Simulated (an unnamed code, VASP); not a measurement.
**TiO2: VASP beside the unnamed code**

Aim: how closely do two programs agree when they are given the same cell, functional and k mesh? The cell is taken from a series of runs on this material, whose earlier steps may have relaxed, scaled, displaced or heated it; both programs get it as it stands.

Program: the unnamed code. Level of theory: plane waves, with VASP 6.6.1 beside it; PBE. Results are calculated unless marked as measured.

### 1. The structure

The cell holds 3 atoms: 1 Ti and 2 O. Cell: a = 2.882 Å, b = 2.839 Å, c = 28.700 Å, α = 90.0°, β = 90.0°, γ = 120.5°. Vacuum lies along c.

### 2. VASP: zone-centre phonons, PBE, pair 1

Second derivatives magnify differences that forces hide, and they need a tight electronic threshold.

Lines of VASP's logs that name or quote its potential files are left out.

Contents of INCAR:

```
SYSTEM = TiO2
PREC = Accurate
ENCUT = 600
EDIFF = 1E-08
NELM = 120
ISMEAR = 0
SIGMA = 0.01
LREAL = .FALSE.
ALGO = Normal
GGA = PE
NBANDS = 18
LASPH = .TRUE.
LORBIT = 11
LWAVE = .FALSE.
LCHARG = .FALSE.
ISIF = 2
LDIPOL = .TRUE.
IDIPOL = 3
DIPOL = 0.5 0.5 0.348
LVHAR = .TRUE.
IBRION = 8
GGA_COMPAT = .FALSE.
EFERMI = MIDGAP
NELMDL = -8
KPAR = 2
```

Contents of POSCAR:

```
TiO2
1.0
    2.8816503617      0.0000000000      0.0000000000
   -1.4408251808      2.4456707697      0.0000000000
    0.0000000000      0.0000000000     28.7000000000
Ti O
1 2
Direct
    0.3330884994      0.6661769987      0.3484320557
    0.6667890836      0.3335781673      0.3878195782
    0.6667890836      0.3335781673      0.3090445333
```

Contents of KPOINTS:

```
Automatic mesh
0
Gamma
12 12 1
0 0 0
```

PAW data sets: Ti_sv and O (PBE family, release 64).

Command:

```sh
mpirun -np 2 vasp_std
```

Numbers of over 12 decimals in the logs are rounded to 6 here.

Output:

```text
[banner, memory and clock lines left out]
running    2 mpi-ranks, on    1 nodes
 distrk:  each k-point on    1 cores,    2 groups
 distr:  one band on    1 cores,    1 groups

 POSCAR found type information on POSCAR TiO
 POSCAR found :  2 types and       3 ions
 LDA part: xc-table for (Slater+PW92), standard interpolation
 POSCAR, INCAR and KPOINTS ok, starting setup
 FFT: planning ... GRIDC
 FFT: planning ... GRID_SOFT
 FFT: planning ... GRID
 WAVECAR not read
 entering main loop
       N       E                     dE             d eps       ncg     rms          rms(c)
DAV:   1     0.240542460750E+03    0.24054E+03   -0.12462E+04  1900   0.119E+03
DAV:   2     0.294528934996E+01   -0.23760E+03   -0.23049E+03  2180   0.309E+02
DAV:   3    -0.317053505271E+02   -0.34651E+02   -0.34500E+02  2350   0.122E+02
DAV:   4    -0.330901433553E+02   -0.13848E+01   -0.13829E+01  2198   0.232E+01
DAV:   5    -0.331653783545E+02   -0.75235E-01   -0.75212E-01  2208   0.415E+00
DAV:   6    -0.331673322808E+02   -0.19539E-02   -0.19539E-02  2174   0.617E-01
DAV:   7    -0.331673690600E+02   -0.36779E-04   -0.36779E-04  2306   0.853E-02
DAV:   8    -0.331673694902E+02   -0.43021E-06   -0.43018E-06  2172   0.930E-03    0.215E+01
DAV:   9    -0.273194903756E+02    0.58479E+01   -0.63492E+01  1954   0.807E+01    0.177E+01
DAV:  10    -0.263909342576E+02    0.92856E+00   -0.39586E+01  1866   0.575E+01    0.991E+00
DAV:  11    -0.251060912079E+02    0.12848E+01   -0.41715E+00  1868   0.241E+01    0.172E+00
DAV:  12    -0.251218385537E+02   -0.15747E-01   -0.25831E-01  2038   0.372E+00    0.125E+00
DAV:  13    -0.251356065064E+02   -0.13768E-01   -0.51039E-02  2030   0.206E+00    0.104E+00
DAV:  14    -0.251224277161E+02    0.13179E-01   -0.62222E-02  1676   0.263E+00    0.146E-01
[...]
DAV:  24    -0.251227810947E+02   -0.89450E-05   -0.10988E-06  2044   0.985E-03    0.192E-03
DAV:  25    -0.251227879697E+02   -0.68750E-05   -0.45700E-07  1920   0.529E-03    0.341E-04
DAV:  26    -0.251227897815E+02   -0.18118E-05   -0.32417E-08  1840   0.109E-03    0.440E-04
DAV:  27    -0.251227915257E+02   -0.17441E-05   -0.43889E-08  1664   0.116E-03    0.148E-04
DAV:  28    -0.251227917434E+02   -0.21775E-06   -0.21275E-09  1382   0.331E-04    0.123E-04
DAV:  29    -0.251227918346E+02   -0.91185E-07   -0.16317E-09  1058   0.306E-04    0.428E-05
DAV:  30    -0.251227918625E+02   -0.27915E-07   -0.14551E-10   964   0.144E-04    0.482E-05
DAV:  31    -0.251227918693E+02   -0.67498E-08    0.37096E-11  1014   0.862E-05
   1 F= -.25122792E+02 E0= -.25122792E+02  d E =0.000000E+00
 Linear response reoptimize wavefunctions to high precision
DAV:   1    -0.251227918777E+02   -0.84497E-08    0.10605E-10  1142   0.775E-05
DAV:   2    -0.251227918777E+02   -0.32742E-10    0.18775E-10  1012   0.291E-05
 Linear response DOF=           6
 Linear response progress:
  Degree of freedom:   1/  6
       N       E                     dE             d eps       ncg     rms          rms(c)
RMM:   1    -0.687398068607E+00   -0.68740E+00    0.87487E+00  2759   0.124E+02
RMM:   2    -0.659035349874E+00    0.28363E-01   -0.14862E-01  4377   0.355E+00    0.288E-01
RMM:   3    -0.656285878783E+00    0.27495E-02   -0.24284E-02  5079   0.942E-01    0.158E-01
RMM:   4    -0.655514816931E+00    0.77106E-03   -0.13983E-02  5400   0.478E-01    0.271E-02
RMM:   5    -0.656444176703E+00   -0.92936E-03   -0.25429E-03  5818   0.185E-01    0.236E-02
RMM:   6    -0.657331731585E+00   -0.88755E-03   -0.27302E-04  5460   0.712E-02    0.906E-03
RMM:   7    -0.657652650259E+00   -0.32092E-03   -0.82609E-05  5628   0.375E-02    0.352E-03
RMM:   8    -0.657600050474E+00    0.52600E-04   -0.52759E-05  5913   0.183E-02    0.110E-03
RMM:   9    -0.657579006359E+00    0.21044E-04   -0.30342E-05  6069   0.941E-03    0.159E-03
RMM:  10    -0.657630648632E+00   -0.51642E-04   -0.22951E-05  5583   0.580E-03    0.349E-04
RMM:  11    -0.657642237390E+00   -0.11589E-04   -0.18942E-05  6276   0.333E-03    0.101E-04
RMM:  12    -0.657650767860E+00   -0.85305E-05   -0.13465E-05  5958   0.213E-03    0.124E-04
RMM:  13    -0.657646373301E+00    0.43946E-05   -0.11450E-05  5913   0.142E-03    0.451E-05
[...]
RMM:  14    -0.644270783366E+00   -0.16587E-05   -0.49415E-07  3525   0.717E-04    0.299E-05
RMM:  15    -0.644271086748E+00   -0.30338E-06   -0.39021E-07  3799   0.452E-04    0.342E-05
RMM:  16    -0.644271452122E+00   -0.36537E-06   -0.26025E-07  3477   0.298E-04    0.469E-05
RMM:  17    -0.644272687118E+00   -0.12350E-05   -0.14651E-07  3187   0.258E-04    0.301E-05
RMM:  18    -0.644272467210E+00    0.21991E-06   -0.12293E-07  3442   0.160E-04    0.251E-05
RMM:  19    -0.644272697087E+00   -0.22988E-06   -0.70914E-08  3320   0.118E-04    0.259E-05
RMM:  20    -0.644272152189E+00    0.54490E-06   -0.67154E-08  3245   0.954E-05    0.746E-06
RMM:  21    -0.644272223969E+00   -0.71780E-07   -0.40396E-08  3405   0.676E-05    0.916E-06
RMM:  22    -0.644272040018E+00    0.18395E-06   -0.31394E-08  3331   0.545E-05    0.667E-06
RMM:  23    -0.644272073990E+00   -0.33973E-07   -0.33078E-08  3539   0.362E-05    0.651E-06
RMM:  24    -0.644271946950E+00    0.12704E-06   -0.12534E-08  3219   0.299E-05    0.178E-06
RMM:  25    -0.644271908378E+00    0.38572E-07   -0.13026E-08  3323   0.224E-05    0.707E-07
[...]
RMM:  21    -0.951109628073E+00    0.23047E-06    0.62667E-08  3221   0.830E-05    0.150E-06
RMM:  22    -0.951109686083E+00   -0.58010E-07    0.46652E-08  3382   0.521E-05    0.108E-06
RMM:  23    -0.951109854340E+00   -0.16826E-06    0.82622E-08  3501   0.270E-05    0.931E-07
RMM:  24    -0.951110024529E+00   -0.17019E-06    0.45716E-08  3449   0.163E-05    0.664E-07
RMM:  25    -0.951110188418E+00   -0.16389E-06    0.58289E-08  3383   0.117E-05    0.564E-07
RMM:  26    -0.951110238302E+00   -0.49884E-07    0.84701E-09  3282   0.882E-06    0.159E-07
RMM:  27    -0.951110246524E+00   -0.82220E-08    0.32485E-08  3148   0.573E-06    0.116E-07
 first order change of Fermi-energy   0.13187E+00
 force on displaced ion       1 direction 3 :  -0.000  -0.008 -65.025
 Linear response progress:
  Degree of freedom:   4/  6
       N       E                     dE             d eps       ncg     rms          rms(c)
RMM:   1    -0.366495131266E+00   -0.36650E+00    0.15659E-01  6034   0.385E+00
RMM:   2    -0.353339514376E+00    0.13156E-01   -0.14264E-02  4967   0.969E-01    0.195E-01
RMM:   3    -0.355340394462E+00   -0.20009E-02   -0.35325E-03  5997   0.324E-01    0.105E-01
RMM:   4    -0.357347342382E+00   -0.20069E-02   -0.90692E-04  5801   0.194E-01    0.253E-02
RMM:   5    -0.357629416004E+00   -0.28207E-03   -0.38355E-04  6593   0.870E-02    0.629E-03
RMM:   6    -0.357625627656E+00    0.37883E-05   -0.73771E-05  6637   0.390E-02    0.436E-03
RMM:   7    -0.357612578409E+00    0.13049E-04   -0.20689E-05  6638   0.198E-02    0.319E-03
RMM:   8    -0.357604536402E+00    0.80420E-05   -0.72092E-06  6529   0.114E-02    0.102E-03
RMM:   9    -0.357612694521E+00   -0.81581E-05   -0.37788E-06  6610   0.626E-03    0.332E-04
RMM:  10    -0.357615544263E+00   -0.28497E-05    0.15688E-06  6787   0.347E-03    0.101E-04
RMM:  11    -0.357615766845E+00   -0.22258E-06   -0.72816E-07  6813   0.195E-03    0.501E-05
RMM:  12    -0.357615342888E+00    0.42396E-06    0.33417E-07  6779   0.114E-03    0.347E-05
RMM:  13    -0.357615237609E+00    0.10528E-06   -0.37624E-07  6753   0.668E-04    0.280E-05
RMM:  14    -0.357615235996E+00    0.16130E-08    0.68478E-08  6827   0.392E-04    0.129E-05
 first order change of Fermi-energy   0.15637E-04
 force on displaced ion       2 direction 1 :  -0.934   0.074  -0.004
 Linear response progress:
  Degree of freedom:   5/  6
       N       E                     dE             d eps       ncg     rms          rms(c)
RMM:   1    -0.367075549748E+00   -0.36708E+00    0.14360E-01  3498   0.387E+00
RMM:   2    -0.352905845470E+00    0.14170E-01   -0.14748E-02  2880   0.982E-01    0.197E-01
RMM:   3    -0.354903321118E+00   -0.19975E-02   -0.34915E-03  3429   0.324E-01    0.106E-01
RMM:   4    -0.356932531767E+00   -0.20292E-02   -0.98451E-04  3364   0.198E-01    0.277E-02
RMM:   5    -0.357178985720E+00   -0.24645E-03   -0.38615E-04  3769   0.954E-02    0.231E-02
RMM:   6    -0.357236871508E+00   -0.57886E-04   -0.86331E-05  3498   0.527E-02    0.575E-03
RMM:   7    -0.357218105988E+00    0.18766E-04   -0.37028E-05  3912   0.281E-02    0.357E-03
RMM:   8    -0.357219384538E+00   -0.12786E-05   -0.10495E-05  3764   0.142E-02    0.259E-03
RMM:   9    -0.357223950453E+00   -0.45659E-05   -0.30694E-06  3716   0.858E-03    0.690E-04
RMM:  10    -0.357218911276E+00    0.50392E-05   -0.33769E-06  3874   0.469E-03    0.287E-04
RMM:  11    -0.357218485648E+00    0.42563E-06   -0.19118E-06  4004   0.258E-03    0.139E-04
RMM:  12    -0.357218158049E+00    0.32760E-06   -0.17301E-06  4011   0.148E-03    0.703E-05
RMM:  13    -0.357217516724E+00    0.64133E-06   -0.44712E-07  3980   0.854E-04    0.158E-05
RMM:  14    -0.357217583130E+00   -0.66406E-07   -0.81119E-07  3976   0.496E-04    0.194E-05
RMM:  15    -0.357217578352E+00    0.47781E-08    0.18165E-07  3968   0.294E-04    0.563E-06
RMM:  16    -0.357217554673E+00    0.23679E-07   -0.19237E-07  4008   0.174E-04    0.370E-06
RMM:  17    -0.357217537558E+00    0.17115E-07    0.39414E-08  3985   0.102E-04    0.422E-06
RMM:  18    -0.357217532704E+00    0.48542E-08   -0.60743E-09  3689   0.662E-05    0.588E-06
 first order change of Fermi-energy   0.25838E+00
 force on displaced ion       2 direction 2 :  -0.000  -0.921  -0.415
 Linear response progress:
  Degree of freedom:   6/  6
       N       E                     dE             d eps       ncg     rms          rms(c)
RMM:   1    -0.452533864551E+00   -0.45253E+00   -0.41945E-02  3433   0.512E+00
RMM:   2    -0.398697776928E+00    0.53836E-01   -0.24831E-02  3000   0.117E+00    0.457E-01
RMM:   3    -0.401178024155E+00   -0.24802E-02   -0.16332E-02  2927   0.760E-01    0.491E-01
RMM:   4    -0.397264646463E+00    0.39134E-02   -0.53951E-03  2951   0.471E-01    0.130E-01
RMM:   5    -0.398320275483E+00   -0.10556E-02   -0.10551E-03  3088   0.202E-01    0.255E-02
RMM:   6    -0.398393162364E+00   -0.72887E-04   -0.41299E-04  3417   0.101E-01    0.238E-02
RMM:   7    -0.398379733690E+00    0.13429E-04   -0.62505E-05  3297   0.484E-02    0.109E-02
RMM:   8    -0.398396829805E+00   -0.17096E-04   -0.20731E-05  3843   0.250E-02    0.116E-02
RMM:   9    -0.398446383586E+00   -0.49554E-04   -0.72758E-06  3260   0.243E-02    0.481E-03
RMM:  10    -0.398448365868E+00   -0.19823E-05    0.75653E-06  3435   0.968E-03    0.120E-03
RMM:  11    -0.398466471313E+00   -0.18105E-04    0.50778E-06  3412   0.588E-03    0.929E-04
RMM:  12    -0.398474179789E+00   -0.77085E-05   -0.33341E-07  3612   0.381E-03    0.316E-04
RMM:  13    -0.398478156604E+00   -0.39768E-05   -0.30598E-07  3568   0.251E-03    0.226E-04
RMM:  14    -0.398478524800E+00   -0.36820E-06    0.32137E-07  3684   0.139E-03    0.138E-04
RMM:  15    -0.398475384351E+00    0.31404E-05   -0.90255E-07  3599   0.914E-04    0.877E-05
RMM:  16    -0.398472330473E+00    0.30539E-05   -0.30299E-07  3641   0.644E-04    0.118E-04
RMM:  17    -0.398470389925E+00    0.19405E-05    0.35299E-07  3646   0.379E-04    0.322E-05
RMM:  18    -0.398469142958E+00    0.12470E-05   -0.34815E-07  3761   0.229E-04    0.178E-05
RMM:  19    -0.398468138992E+00    0.10040E-05    0.80533E-08  3490   0.156E-04    0.156E-05
RMM:  20    -0.398467825801E+00    0.31319E-06    0.42311E-08  3740   0.928E-05    0.451E-06
RMM:  21    -0.398467727640E+00    0.98161E-07   -0.22442E-08  3635   0.561E-05    0.186E-06
RMM:  22    -0.398467729317E+00   -0.16770E-08    0.37795E-08  3743   0.347E-05    0.216E-06
 first order change of Fermi-energy  -0.19912E+01
 force on displaced ion       2 direction 3 :  -0.000  -0.439 -12.803
 Linear response finished
```

Parts of OUTCAR (step 2):

```text
ion  position               nearest neighbor table
   1  0.333  0.666  0.348-   3 1.99   2 1.99   3 2.00   3 2.00   2 2.00   2 2.00
   2  0.667  0.334  0.388-   1 1.99   1 2.00   1 2.00
   3  0.667  0.334  0.309-   1 1.99   1 2.00   1 2.00

  LATTYP: Found a base centered orthorhombic cell.
 ALAT       =     2.8816503617
 B/A-ratio  =     1.6974097914
 C/A-ratio  =     9.9595705230

 Subroutine GETGRP returns: Found  4 space group operations
 (whereof  2 operations were pure point group operations)

The static configuration has the point symmetry C_1h.
 The point group associated with its full space group is C_2v.

 Found     43 irreducible k-points:

   k-points           NKPTS =     43   k-points in BZ     NKDIM =     43   number of bands    NBANDS=     18

   dimension x,y,z NGX =    24 NGY =   24 NGZ =  240
   dimension x,y,z NGXF=    48 NGYF=   48 NGZF=  480

   ENCUT  =  600.0 eV  44.10 Ry    6.64 a.u.   5.76  5.67 57.32*2*pi/ulx,y,z

   NELECT =      24.0000    total number of electrons

 k-points in reciprocal lattice and weights: Automatic mesh
   0.00000000  0.00000000  0.00000000       0.007
   0.08333333 -0.00000000  0.00000000       0.028
   0.16666667 -0.00000000  0.00000000       0.028
   0.25000000 -0.00000000  0.00000000       0.028
   0.33333333  0.00000000  0.00000000       0.028
   0.41666667 -0.00000000  0.00000000       0.028
   0.50000000 -0.00000000  0.00000000       0.014
   0.00000000  0.08333333  0.00000000       0.014
   0.08333333  0.08333333  0.00000000       0.028
[...]
0.16666667  0.41666667  0.00000000       0.014
   0.00000000  0.50000000  0.00000000       0.007

 dipolmoment           0.000000      0.000000      0.000000 electrons x Angstroem

 average (electrostatic) potential at core
       1 -87.2807       2 -80.6236       3 -80.6236

  Total        0.8468202      1.7305982      0.0846236      0.0000000      0.0000000      0.0000000
  in kB        6.7078078     13.7083647      0.6703179      0.0000000      0.0000000      0.0000000
  external PRESSURE =       7.0288301 kB  Pullay stress =       0.0000000 kB

  energy-cutoff  :      600.00
  volume of cell :      202.27
      direct lattice vectors                 reciprocal lattice vectors
     2.881650362  0.000000000  0.000000000     0.347023363  0.204442890  0.000000000
    -1.440825181  2.445670770  0.000000000     0.000000000  0.408885780  0.000000000
     0.000000000  0.000000000 28.700000000     0.000000000  0.000000000  0.034843206

 POSITION                                       TOTAL-FORCE (eV/Angst)
 -----------------------------------------------------------------------------------
      0.00000      1.62925     10.00000        -0.000000     -0.008141      0.000000
      1.44083      0.81582     11.13042         0.000000      0.004070      0.073599
      1.44083      0.81582      8.86958         0.000000      0.004070     -0.073599
 -----------------------------------------------------------------------------------
    total drift:                                0.000000      0.000069      0.000037

 Eigenvectors and eigenvalues of the dynamical matrix
 ----------------------------------------------------

   1 f  =   21.627995 THz   135.892703 2PiTHz  721.432273 cm-1    89.446162 meV
             X         Y         Z           dx          dy          dz
      0.000000  1.629250 10.000000    -0.000000   -0.014231   -0.000000
      1.440825  0.815822 11.130422     0.000000    0.012485    0.706925
      1.440825  0.815822  8.869578     0.000000    0.012485   -0.706925

   2 f  =   19.865082 THz   124.815990 2PiTHz  662.627805 cm-1    82.155340 meV
             X         Y         Z           dx          dy          dz
      0.000000  1.629250 10.000000    -0.000000    0.000000   -0.939355
      1.440825  0.815822 11.130422     0.000000    0.010022    0.242293
      1.440825  0.815822  8.869578    -0.000000   -0.010022    0.242293

   3 f  =   12.822656 THz    80.567124 2PiTHz  427.717765 cm-1    53.030220 meV
             X         Y         Z           dx          dy          dz
      0.000000  1.629250 10.000000     0.000000    0.632423    0.000000
      1.440825  0.815822 11.130422    -0.000000   -0.547507    0.016035
      1.440825  0.815822  8.869578    -0.000000   -0.547507   -0.016035

   4 f  =   12.705953 THz    79.833857 2PiTHz  423.824968 cm-1    52.547575 meV
             X         Y         Z           dx          dy          dz
      0.000000  1.629250 10.000000     0.633482   -0.000000    0.000000
      1.440825  0.815822 11.130422    -0.547129    0.000000   -0.000000
      1.440825  0.815822  8.869578    -0.547129    0.000000    0.000000

   5 f/i=    0.006648 THz     0.041770 2PiTHz    0.221752 cm-1     0.027494 meV
             X         Y         Z           dx          dy          dz
      0.000000  1.629250 10.000000    -0.000000    0.774493    0.000000
      1.440825  0.815822 11.130422    -0.000000    0.447304   -0.000104
      1.440825  0.815822  8.869578    -0.000000    0.447304    0.000104

   6 f/i=    0.009051 THz     0.056868 2PiTHz    0.301902 cm-1     0.037431 meV
             X         Y         Z           dx          dy          dz
      0.000000  1.629250 10.000000     0.773758    0.000000   -0.000000
      1.440825  0.815822 11.130422     0.447939    0.000000   -0.000000
      1.440825  0.815822  8.869578     0.447939    0.000000    0.000000

   7 f/i=    8.253819 THz    51.860273 2PiTHz  275.317762 cm-1    34.135037 meV
             X         Y         Z           dx          dy          dz
      0.000000  1.629250 10.000000    -0.000000    0.000000    0.000000
      1.440825  0.815822 11.130422    -0.707107    0.000000    0.000000
      1.440825  0.815822  8.869578     0.707107   -0.000000    0.000000

   8 f/i=    8.377328 THz    52.636302 2PiTHz  279.437572 cm-1    34.645828 meV
             X         Y         Z           dx          dy          dz
      0.000000  1.629250 10.000000     0.000000   -0.000000    0.041851
      1.440825  0.815822 11.130422     0.000000    0.704572    0.051982
      1.440825  0.815822  8.869578    -0.000000   -0.704572    0.051982

   9 f/i=   11.814704 THz    74.233977 2PiTHz  394.096117 cm-1    48.861669 meV
             X         Y         Z           dx          dy          dz
      0.000000  1.629250 10.000000    -0.000000    0.000000    0.340384
      1.440825  0.815822 11.130422    -0.000000   -0.058970    0.662263
      1.440825  0.815822  8.869578     0.000000    0.058970    0.662263

 ELASTIC MODULI CONTR FROM IONIC RELAXATION (kBar)
 Direction    XX          YY          ZZ          XY          YZ          ZX
 --------------------------------------------------------------------------------
 XX         -27.4199    -24.5183   -130.0826     -0.0000      0.0000     -0.0000
 YY         -24.5183    -33.6245   -131.8489     -0.0000     -0.0000     -0.0000
 ZZ        -130.0826   -131.8489   -637.7412     -0.0000     -0.0000     -0.0000
 XY          -0.0000     -0.0000     -0.0000     -0.2160      0.0000      0.0000
 YZ           0.0000     -0.0000     -0.0000      0.0000     -0.0815     -0.0000
 ZX          -0.0000     -0.0000     -0.0000      0.0000     -0.0000     -0.0000
 --------------------------------------------------------------------------------

 vacuum level on the upper side and lower side of the slab         2.027         2.027
```

This run has no spin polarisation, so a moment on Ti, if there is one, isn't seen. The gap is read on the k-mesh alone, so it is an upper bound where the band edges lie off the mesh. Energies printed during the response cycles are not total energies of the cell.

### A fault in the set-up: the dipole correction in a response run

The input of VASP's phonon run in step 2 combines linear response (IBRION = 8) with the dipole correction (LDIPOL). VASP doesn't warn of that, but in this version the combination can spoil the modes that move atoms along the normal. The modes show it: a free slab can be moved in any direction at no cost, so three of them must be zero, yet only two lie within 10 cm⁻¹ of zero.

The rerun leaves the dipole correction out. Changes to INCAR:

```diff
-LDIPOL = .TRUE.
-IDIPOL = 3
-DIPOL = 0.5 0.5 0.348
-LVHAR = .TRUE.
-KPAR = 2
+KPAR = 8
```

KPAR shares the k points among the ranks. Before and after:

| run | LDIPOL |
| --- | --- |
| first run | on |
| rerun | off |
| finite displacements | on |

The modes in cm⁻¹, with imaginary ones negative and each column sorted, so that a row need not be the same vibration throughout:

| no. | first run | rerun | finite displacements |
| --- | --- | --- | --- |
| 1 | -394.1 | -280.6 | -281.0 |
| 2 | -279.4 | -275.4 | -274.6 |
| 3 | -275.3 | -0.2 | -0.1 |
| 4 | -0.3 | -0.2 | 0.0 |
| 5 | -0.2 | -0.1 | 0.0 |
| 6 | 423.8 | 423.8 | 424.2 |
| 7 | 427.7 | 427.7 | 427.6 |
| 8 | 662.6 | 620.2 | 623.1 |
| 9 | 721.4 | 720.7 | 720.5 |

Finite displacements (IBRION = 6) are an independent check, and do work with the dipole correction. Row by row, the rerun and that check differ by at most 3.0 cm⁻¹. Differences are taken before rounding. The first run was on 2 MPI ranks of AMD EPYC 9R14 (Zen 4), shared host. The new runs used another build of VASP 6.6.1, on 8 MPI ranks of AMD EPYC (Zen 3) in a virtual machine, shared host.

Row by row, the first run and the rerun differ most at no. 1 (-394.1 against -280.6 cm⁻¹), no. 3 (-275.3 against -0.2 cm⁻¹) and no. 8 (662.6 against 620.2 cm⁻¹). These values supersede the first ones. Other numbers and conclusions above still rest on the first settings, and may be off too.

(Part 1 of 3 ends here.)

[Lines on the potential files, build, host, timing and source positions are cut from VASP's logs without a mark.]

[Logs are printed without paths, hosts, clocks, repeated set-up lines and the standing remarks that a program may print on its own settings, such as how far it seeks lower states.]

[Hosts, paths, dates, database ids (printed as entryN), source tags and the programs' standing remarks are cut or masked in the printed files.]

[VASP runs that did not converge can be left out without a line of their own.]
